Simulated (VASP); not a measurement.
**SiW2: relaxation of cell and atoms with PBE**

The system is SiW2.

```xyz
3
Lattice="0.0000 3.0783 3.0783 3.0783 0.0000 3.0783 3.0783 3.0783 0.0000" Properties=species:S:1:pos:R:3 pbc="T T T"
Si    3.0783    3.0783    3.0783
W     1.5391    1.5391    1.5391
W     4.6174    4.6174    4.6174
```

The cell was generated, and may not be a known phase.

```yaml
Program: VASP 6.6.1
Task: relaxation of cell and atoms
Functional: PBE
Potentials_or_basis: VASP PAW PBE potentials, release 64 (Si, W_sv)
Cutoff: 500 eV
k_mesh: 6 × 6 × 6
Occupations: gaussian, width 0.2 eV
Spin: no spin polarisation
Dipole_correction: no
Further_INCAR_settings: ALGO = Normal; EDIFF = 1e-07; IBRION = 2; EDIFFG = -0.08; NSW = 36; ISIF = 3
```

The relaxed volume is 16.76 Å³/atom and the relaxed cell is a = 4.143 Å, b = 4.143 Å, c = 4.143 Å, α = 60.00°, β = 60.00°, γ = 60.00°. The space group after relaxing (to 0.1 Å) is Fm-3m (No. 225) and the pressure after relaxing is 0.0 GPa.

Final structure:
```
Si W
1.0
     0.00000    2.92922    2.92922
     2.92922    0.00000    2.92922
     2.92922    2.92922    0.00000
Si W
1 2
Cartesian
  2.9292 2.9292 2.9292
  1.4646 1.4646 1.4646
  4.3938 4.3938 4.3938
```

Levels at points of the mesh, in eV from the Fermi level:
```csv
k point,band 14,band 15,band 16,band 17,band 18,band 19
"(0.00, 0.00, 0.00)",-3.76,2.22,2.22,2.22,2.24,4.80
"(0.50, 0.00, 0.00)",-1.70,-0.70,-0.67,-0.43,-0.43,-0.19
"(0.50, 0.50, 0.00)",-2.49,-2.49,0.06,0.06,0.97,0.97
```

Run time: 63 s on 1 thread of Intel Xeon 8481C (shared host), peak memory 0.2 GiB.

Caveat: the highest band isn't always empty, so the run may have too few bands; spin-orbit coupling is left out, which moves the levels of the heavy elements.

Checking the settings:

There is a warning in the output of the VASP run above:

```
Your highest band is occupied at some k-points! Unless you are
performing a calculation for an insulator or semiconductor, without
unoccupied bands, you have included TOO FEW BANDS!! Please increase
the parameter NBANDS in file INCAR to ensure that the highest band
is unoccupied at all k-points. It is always recommended to include
a few unoccupied bands to accelerate the convergence of
molecular-dynamics runs (even for insulators or semiconductors),
since the presence of unoccupied bands improves wavefunction
prediction and helps to suppress 'band-crossings'.
```

With 20 bands the highest one wasn't always empty. A run without an empty band can't tell whether further states should be occupied, and if they should, its results are off.

So the calculation was run again with this line in the INCAR, all else as before:

```
NBANDS = 28
```

The warning no longer appears.

|  | first run | second run |
| --- | --- | --- |
| relaxed volume per atom (Å³) | 16.76 | 16.76 |
| relaxed length of the first cell vector (Å) | 4.143 | 4.143 |

Here the values hardly move, which could only be known by checking.

Both runs used VASP 6.6.1, the later one in a build with local bug fixes. The second took 52 s on one core of an Intel Xeon 6975P-C, on a shared host.

Launch command:

```sh
cat potpaw_PBE.64/Si/POTCAR potpaw_PBE.64/W_sv/POTCAR > POTCAR
mpirun -np 1 vasp_std > vasp.out
```
